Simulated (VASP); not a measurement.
# Os (P6_3/mmc) in VASP: relaxation of cell and atoms with LDA

Aim: the relaxation of cell and atoms of Os with LDA.

Program: VASP 6.6.1. These are calculated values, not measurements. Logs are shortened: lines on timing, memory, paths and dates and some standing lists are left out, and cuts for length are marked.

### Step 1. The cell of the first run

The structure is hexagonal, space group P6_3/mmc (No. 194). The conventional cell has a = 2.705 Å, b = 2.705 Å, c = 8.834 Å, α = 90.00°, β = 90.00°, γ = 120.00°. Os (site symmetry -3m) has 12 Os at 2.70 Å within 3.6 Å. Within 3.6 Å of Os (site symmetry -6m2) lie 12 Os at 2.70 Å.

### Step 2. Relaxation of cell and atoms, LDA

Input file INCAR:

```
ALGO = Normal
EDIFF = 1E-6
EDIFFG = -0.01
ENCUT = 600
GGA = CA
IBRION = 2
ISIF = 3
ISMEAR = -1
LASPH = True
LCHARG = False
LREAL = False
LWAVE = False
NELM = 100
NSW = 80
PREC = Accurate
SIGMA = 0.1
```

Input file KPOINTS:

```
k-points
0
Gamma
  13 13 4
```

Input file POSCAR:

```
Os
1.0
    2.7047363762      0.0000000000      0.0000000000
   -1.3523681881      2.3423704123      0.0000000000
    0.0000000000      0.0000000000      8.8336690046
Os
4
Direct
    0.0000000000      0.0000000000      0.0000000000
    0.0000000000      0.0000000000      0.5000000000
    0.3333333333      0.6666666667      0.2500000000
    0.6666666667      0.3333333333      0.7500000000
```

Potentials or basis: VASP PAW LDA potentials, release 64 (Os).

Command:

```
cat potpaw_LDA.64/Os/POTCAR > POTCAR
mpirun -np 1 vasp_std > vasp.out
```

OUTCAR:

```text
EDIFF = 1E-6
   EDIFFG = -0.01
   ENCUT = 600
   GGA = CA
   IBRION = 2
   ISIF = 3
   ISMEAR = -1
   LASPH = True
   LREAL = False
   NELM = 100
   NSW = 80
   PREC = Accurate

 ion  position               nearest neighbor table
   1  0.000  0.000  0.000-   3 2.70   4 2.70   3 2.70   4 2.70   4 2.70   3 2.70
   2  0.000  0.000  0.500-   3 2.70   4 2.70   3 2.70   4 2.70   4 2.70   3 2.70
   3  0.333  0.667  0.250-   1 2.70   2 2.70   1 2.70   2 2.70   1 2.70   2 2.70
   4  0.667  0.333  0.750-   1 2.70   2 2.70   1 2.70   2 2.70   1 2.70   2 2.70

  LATTYP: Found a hexagonal cell.
 ALAT       =     2.7047363762
 C/A-ratio  =     3.2660000000

  Lattice vectors:

 A1 = (   2.7047363762,   0.0000000000,   0.0000000000)
 A2 = (  -1.3523681881,   2.3423704123,   0.0000000000)
 A3 = (   0.0000000000,   0.0000000000,   8.8336690046)

Analysis of symmetry for initial positions (statically):
=====================================================================
 Subroutine PRICEL returns:
 Original cell was already a primitive cell.

 Routine SETGRP: Setting up the symmetry group for a
 hexagonal supercell.

 Subroutine GETGRP returns: Found 24 space group operations
 (whereof 12 operations were pure point group operations)
 out of a pool of 24 trial point group operations.

The static configuration has the point symmetry D_3d.
 The point group associated with its full space group is D_6h.

Analysis of symmetry for dynamics (positions and initial velocities):
=====================================================================
 Subroutine PRICEL returns:
 Original cell was already a primitive cell.

 Routine SETGRP: Setting up the symmetry group for a
 hexagonal supercell.

 Subroutine GETGRP returns: Found 24 space group operations
 (whereof 12 operations were pure point group operations)
 out of a pool of 24 trial point group operations.

The dynamic configuration has the point symmetry D_3d.
 The point group associated with its full space group is D_6h.

 Subroutine INISYM returns: Found 24 space group operations
 (whereof 12 operations are pure point group operations),
 and found     1 'primitive' translations

----------------------------------------------------------------------------------------

                                     Primitive cell

  volume of cell :      55.9657

  direct lattice vectors                    reciprocal lattice vectors
     2.704736376  0.000000000  0.000000000     0.369721799  0.213458980  0.000000000
    -1.352368188  2.342370412  0.000000000     0.000000000  0.426917961  0.000000000
     0.000000000  0.000000000  8.833669005     0.000000000  0.000000000  0.113203245

  length of vectors
     2.704736376  2.704736376  8.833669005     0.426917961  0.426917961  0.113203245

  position of ions in fractional coordinates (direct lattice)
     0.000000000  0.000000000  0.000000000
     0.000000000  0.000000000  0.500000000
     0.333333333  0.666666667  0.250000000
     0.666666667  0.333333333  0.750000000

  ion indices of the primitive-cell ions
   primitive index   ion index
                 1           1
                 2           2
                 3           3
                 4           4

----------------------------------------------------------------------------------------

 KPOINTS: k-points

Automatic generation of k-mesh.
 Grid dimensions read from file:
 generate k-points for:   13   13    4

 Generating k-lattice:

  Cartesian coordinates                     Fractional coordinates (reciprocal lattice)
     0.028440138  0.016419922  0.000000000     0.076923077  0.000000000  0.000000000
     0.000000000  0.032839843  0.000000000     0.000000000  0.076923077  0.000000000
     0.000000000  0.000000000  0.028300811     0.000000000  0.000000000  0.250000000

  Length of vectors
     0.032839843  0.032839843  0.028300811

  Shift w.r.t. Gamma in fractional coordinates (k-lattice)
     0.000000000  0.000000000  0.000000000

 Subroutine IBZKPT returns following result:
 ===========================================

 Found     63 irreducible k-points:

 Following reciprocal coordinates:
            Coordinates               Weight
  0.000000  0.000000  0.000000      1.000000
  0.076923 -0.000000  0.000000      6.000000
  0.153846  0.000000  0.000000      6.000000
  0.230769  0.000000  0.000000      6.000000
  0.307692  0.000000  0.000000      6.000000
  0.384615 -0.000000  0.000000      6.000000
[... 16 lines left out ...]
  0.076923 -0.000000  0.250000     12.000000
  0.153846  0.000000  0.250000     12.000000
 [... further k-points ...]
   k-points           NKPTS =     63   k-points in BZ     NKDIM =     63   number of bands    NBANDS=     20
   number of dos      NEDOS =    301   number of ions     NIONS =      4
   total plane-waves  NPLWV =  41472
   dimension x,y,z NGX =    24 NGY =   24 NGZ =   72
   dimension x,y,z NGXF=    48 NGYF=   48 NGZF=  144
   ions per type =               4
   NGX,Y,Z   is equivalent  to a cutoff of  14.75, 14.75, 13.55 a.u.
   NGXF,Y,Z  is equivalent  to a cutoff of  29.50, 29.50, 27.10 a.u.
 SYSTEM =  unknown system
   PREC   = accura    normal or accurate (medium, high low for compatibility)
   ISTART =      0    job   : 0-new  1-cont  2-samecut
   ICHARG =      2    charge: 1-file 2-atom 10-const
   ISPIN  =      1    spin polarized calculation?
   LNONCOLLINEAR =      F non collinear calculations
   LSORBIT =      F    spin-orbit coupling
   LASPH  =      T    aspherical Exc in radial PAW
   ENCUT  =  600.0 eV  44.10 Ry    6.64 a.u.   5.40  5.40 17.64*2*pi/ulx,y,z
   NELM   =    100;   NELMIN=  2; NELMDL= -5     # of ELM steps
   EDIFF  = 0.1E-05   stopping-criterion for ELM
   LREAL  =      F    real-space projection
   EDIFFG = -.1E-01   stopping-criterion for IOM
   NSW    =     80    number of steps for IOM
   IBRION =      2    ionic relax: 0-MD 1-quasi-New 2-CG
   NFREE  =      1    steps in history (QN), initial steepest desc. (CG)
   ISIF   =      3    stress and relaxation
   ISYM   =      2    0-nonsym 1-usesym 2-fastsym
   POTIM  = 0.5000    time-step for ionic-motion
   TEBEG  =    0.0;   TEEND  =   0.0 temperature during run
   PSTRESS=    0.0 pullay stress
   NELECT =      32.0000    total number of electrons
   NUPDOWN=      -1.0000    fix difference up-down
   EMIN   =  10.00;   EMAX   =-10.00  energy-range for DOS
   EFERMI =   0.00;   METHOD = LEGACY
   ISMEAR =    -1;   SIGMA  =   0.10  broadening in eV -4-tet -1-fermi 0-gaus
   EFERMI_NEDOS =   21; number of points for ismear=-14 and -15
   IALGO  =     38    algorithm
   IMIX   =      4    mixing-type and parameters
     AMIX     =   0.40;   BMIX     =  1.00
     AMIX_MAG =   1.60;   BMIX_MAG =  1.00
  volume/ion in A,a.u.               =      13.99        94.42
  Fermi-wavevector in a.u.,A,eV,Ry     =   1.358786  2.567733 25.120415  1.846298
  Thomas-Fermi vector in A             =   2.485589
   LORBIT       =      0    0 simple, 1 ext, 2 COOP (PROOUT), +10 PAW based schemes
   GGA     = CA    functional components
   LHFCALC =     F    Hartree Fock is set to
   AEXX    =    0.0000 exact exchange contribution
   IVDW    =     0    specifies the selected vdW correction
   LEPSILON=     F    determine dielectric tensor
   LRPA    =     F    only Hartree local field effects (RPA)
 conjugate gradient relaxation of ions
 non-spin polarized calculation
  energy-cutoff  :      600.00
  volume of cell :       55.97
 maximum number of plane-waves:      1908
 NGX is ok and might be reduce to    24
   NGX = 11   NGY = 11   NGZ = 35

--------------------------------------- Ionic step        1  -------------------------------------------

 number of electron      32.0000001 magnetization

 Free energy of the ion-electron system (eV)
  ---------------------------------------------------
  ext. energy  EPLUGINS =         0.00000000
  ---------------------------------------------------
  free energy    TOTEN  =       -50.19757472 eV

  energy without entropy =      -50.07088279  energy(sigma->0) =      -50.13422876

------------------------ aborting loop because EDIFF is reached ----------------------------------------

  FORCE on cell =-STRESS in cart. coord.  units (eV):
  Direction    XX          YY          ZZ          XY          YZ          ZX
  --------------------------------------------------------------------------------------
  -------------------------------------------------------------------------------------
  Total       -1.0173976     -1.0173976     -4.5261936      0.0000000      0.0000000      0.0000000
  in kB      -29.1259212    -29.1259212   -129.5752541      0.0000000      0.0000000      0.0000000
  external PRESSURE =     -62.6090322 kB  Pullay stress =       0.0000000 kB
[... 23 lines left out ...]
  energy  without entropy=      -50.0708827939  energy(sigma->0) =      -50.13422876

--------------------------------------- Ionic step        2  -------------------------------------------

 number of electron      31.9999999 magnetization

 E-fermi :  10.6689     XC(G=0): -14.6355

 val. band max:       10.6668082987   @ k =   0.3077   0.1538   0.5000
 cond. band min:      10.6727136728   @ k =   0.0769   0.0769   0.2500
 fundamental gap:      0.0059053741
 Fermi energy:        10.6689132527

 k-point     1 :       0.0000    0.0000    0.0000
  band No.  band energies     occupation
      1      -0.9178      2.00000
      2       1.6845      2.00000
      3       1.6900      2.00000
      4       2.1452      2.00000
      5       6.7586      2.00000
      6       6.8043      2.00000
[... 12 lines left out ...]
     19      10.5141      1.64930
[... 679 lines left out ...]
  energy  without entropy=      -50.0969308244  energy(sigma->0) =      -50.15913486

--------------------------------------- Ionic step        6  -------------------------------------------

 number of electron      31.9999999 magnetization

 Free energy of the ion-electron system (eV)
  ---------------------------------------------------
  ext. energy  EPLUGINS =         0.00000000
  ---------------------------------------------------
  free energy    TOTEN  =       -50.23392282 eV

  energy without entropy =      -50.10995485  energy(sigma->0) =      -50.17193883

 E-fermi :   9.5932     XC(G=0): -14.2593

 val. band max:        9.5844457390   @ k =   0.1538   0.0000   0.2500
 cond. band min:       9.6026615515   @ k =   0.4615   0.0769   0.0000
 fundamental gap:      0.0182158125
 Fermi energy:         9.5931972581

 k-point     1 :       0.0000    0.0000    0.0000
  band No.  band energies     occupation
      1      -1.3860      2.00000
      2       0.9974      2.00000
      3       1.0060      2.00000
      4       1.7072      2.00000
      5       5.8657      2.00000
      6       5.8965      2.00000
[... 12 lines left out ...]
     19       9.6057      0.93736
[... 561 lines left out ...]
  FREE ENERGIE OF THE ION-ELECTRON SYSTEM (eV)
  ---------------------------------------------------
  free  energy   TOTEN  =       -50.2339228158 eV

  energy  without entropy=      -50.1099548537  energy(sigma->0) =      -50.17193883

 reached required accuracy - stopping structural energy minimisation
```

It took 11 min on 1 thread of Oxide Virtual Turin-like, shared host; peak memory 0.18 GiB.

Results:

| Item | Value |
| --- | --- |
| Free energy | -50.2339 eV |
| Relaxed volume | 13.79 Å³/atom |
| Relaxed cell | a = 2.707 Å, b = 2.707 Å, c = 8.691 Å, α = 90.00°, β = 90.00°, γ = 120.00° |
| Space group after relaxing (to 0.1 Å) | P6_3/mmc (No. 194) |
| Energy gained by relaxing | 9.1 meV/atom |
| Ionic steps | 6 |
| Pressure after relaxing | 0.0 GPa |

Step by step:
```tsv
step	energy change (eV)	largest force (eV/Å)	pressure (GPa)	volume (Å³)
1	0.0000	0.0000	-6.26	55.97
2	0.3914	0.0000	35.74	51.62
3	-0.0314	0.0000	1.21	55.01
4	-0.0315	0.0000	1.58	54.97
5	-0.0238	0.0000	-2.33	55.48
6	-0.0363	0.0000	-0.02	55.17
```

Final structure:
```yaml
crystal:
  lattice:
    - [2.70725, 0.00000, 0.00000]
    - [-1.35363, 2.34455, 0.00000]
    - [0.00000, 0.00000, 8.69125]
  atoms:
    - { symbol: Os, position: [0.00000, 0.00000, 0.00000] }
    - { symbol: Os, position: [0.00000, 0.00000, 0.50000] }
    - { symbol: Os, position: [0.33333, 0.66667, 0.25000] }
    - { symbol: Os, position: [0.66667, 0.33333, 0.75000] }
```

Levels at points of the mesh, in eV from the Fermi level:
| k point | band 12 | band 13 | band 14 | band 15 | band 16 | band 17 | band 18 | band 19 | band 20 |
| --- | --- | --- | --- | --- | --- | --- | --- | --- | --- |
| (0.00, 0.00, 0.00) | -2.70 | -2.70 | -2.55 | -2.55 | -0.87 | -0.87 | -0.02 | 0.01 | 0.01 |
| (0.00, 0.00, 0.50) | -2.92 | -2.92 | -2.92 | -1.94 | -1.94 | -0.34 | -0.34 | -0.34 | -0.34 |

Caveat: the highest band isn't always empty, so the run may have too few bands; spin-orbit coupling is left out, which moves the levels of the heavy elements.

Refining the calculation:

The output of the VASP run above holds a warning:

```
Your highest band is occupied at some k-points! Unless you are
performing a calculation for an insulator or semiconductor, without
unoccupied bands, you have included TOO FEW BANDS!! Please increase
the parameter NBANDS in file INCAR to ensure that the highest band
is unoccupied at all k-points. It is always recommended to include
a few unoccupied bands to accelerate the convergence of
molecular-dynamics runs (even for insulators or semiconductors),
since the presence of unoccupied bands improves wavefunction
prediction and helps to suppress 'band-crossings'.
```

With 20 bands the highest one wasn't always empty. A run without an empty band can't tell whether further states should be occupied, and if they should, its results are off.

The run was repeated with this line in the INCAR, all else as before:

```
NBANDS = 28
```

The warning no longer appears.

|  | first run | second run |
| --- | --- | --- |
| energy per atom, σ → 0 (eV) | -12.5430 | -12.5430 |
| relaxed volume per atom (Å³) | 13.79 | 13.79 |
| relaxed length of the first cell vector (Å) | 2.707 | 2.707 |
| relaxed length of the third cell vector (Å) | 8.691 | 8.691 |

Here the values hardly move, which could only be known by checking.

Both runs used VASP 6.6.1, the later one in a build with local bug fixes. The second took 223 s on one core of an Intel Xeon 6975P-C, on a shared host.
